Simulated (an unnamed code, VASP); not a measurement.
# Two plane-wave programs on YAs4

INCAR

```
ALGO = Normal
EDIFF = 1E-6
EDIFFG = -0.04
ENCUT = 600
GGA = PE
IBRION = 2
ISIF = 3
ISMEAR = 0
LASPH = T
LCHARG = F
LREAL = F
LWAVE = F
NELM = 80
NSW = 90
PREC = Accurate
SIGMA = 0.1
```

The input KPOINTS:

```
k-points
0
Gamma
  4 4 4
```

File POSCAR:

```
YAs4
1.0
   -3.2892693400      3.2892693400      3.2892693400
    3.2892693400     -3.2892693400      3.2892693400
    3.2892693400      3.2892693400     -3.2892693400
Y As
1 4
Direct
    0.0000000000      0.0000000000      0.0000000000
    0.5000000000      0.5000000000      0.5000000000
    0.0000000000      0.0000000000      0.5000000000
    0.0000000000      0.5000000000      0.0000000000
    0.5000000000      0.0000000000      0.0000000000
```

Input for the unnamed code:

```yaml
crystal:
  lattice:
    - [-3.28926934, 3.28926934, 3.28926934]
    - [3.28926934, -3.28926934, 3.28926934]
    - [3.28926934, 3.28926934, -3.28926934]
  atoms:
    - { symbol: "Y", position: [0.0, 0.0, 0.0] }
    - { symbol: As, position: [0.5, 0.5, 0.5] }
    - { symbol: As, position: [0.0, 0.0, 0.5] }
    - { symbol: As, position: [0.0, 0.5, 0.0] }
    - { symbol: As, position: [0.5, 0.0, 0.0] }
basis:
  ecutwfc: 420
kpoints:
  mp_grid: { grid: [4, 4, 4] }
hamiltonian:
  xc: pbe
scf:
  occupations: { method: gaussian, width: 0.1 }
  lower_state_search: "off"
output:
  forces: true
  stress: true
  eigenvalues: true
relax:
  adjacent_minimum: "off"
  f_tol: 0.04
  max_steps: 70
  cell: { stress_tol: 0.4 }
```

Alike in both runs: task relaxation of cell and atoms; functional PBE; k mesh 4 × 4 × 4; occupations gaussian, width 0.1 eV; no spin polarisation.

|  | VASP | unnamed code |
| --- | --- | --- |
| version | VASP 6.6.1 | unnamed code |
| potentials or method | VASP PAW PBE potentials, release 64 (Y_sv, As), cutoff 600 eV | scalar-relativistic, plane waves, PAW |
| valence electrons in the cell | 31 | 71 |

```tsv
	VASP	unnamed code	unnamed code less VASP
gap on the k mesh at the Fermi level, each at its own relaxed structure (eV)	none	none	-
relaxed volume (Å³/atom)	26.44	26.51	+0.072
relaxed cell length with the largest relative difference (Å)	5.558	5.563	+0.0051
```

A gap of «none» marks a metal or a gap that the smearing closes. VASP's potentials hold 31 valence electrons a cell and the unnamed code's 71, so a difference there can come from the potentials and not from the codes.

Noted on VASP's run: too few bands were computed for a metal, which may touch its energy and stress.

Cost of the runs:

- unnamed code: 14 s of wall time on 1 thread of an Intel Xeon Platinum 8488C (Sapphire Rapids), started by `dft run input.yaml --threads 1 --pin off --max-ram 2048MiB --backend cpu --events-out ev --progress --plain --runs-dir out`.

Each time is that of a single run on a shared host, so it is rough. The unnamed code's time covers its whole relaxation, of 4 steps. The unnamed code was a development build. These times show the scale of the cost.

Follow-up:

The output of the VASP run above holds a warning:

```
Your highest band is occupied at some k-points! Unless you are
performing a calculation for an insulator or semiconductor, without
unoccupied bands, you have included TOO FEW BANDS!! Please increase
the parameter NBANDS in file INCAR to ensure that the highest band
is unoccupied at all k-points. It is always recommended to include
a few unoccupied bands to accelerate the convergence of
molecular-dynamics runs (even for insulators or semiconductors),
since the presence of unoccupied bands improves wavefunction
prediction and helps to suppress 'band-crossings'.
```

With 19 bands the highest one wasn't always empty. A run without an empty band can't tell whether further states should be occupied, and if they should, its results are off.

The run was repeated with this line in the INCAR, and nothing else changed:

```
NBANDS = 27
```

The warning no longer appears.

|  | first run | second run |
| --- | --- | --- |
| energy per atom, σ → 0 (eV) | -5.0325 | -5.0412 |
| relaxed volume per atom (Å³) | 26.44 | 26.39 |
| relaxed length of the first cell vector (Å) | 5.558 | 5.555 |

With the change the energy per atom falls by 0.0087 eV. As far as this setting goes, the second run's values are the better ones. The other settings and the input cell are as before, and weren't tested.

Both runs used VASP 6.6.1, the later one in a build with local bug fixes that don't change this comparison.
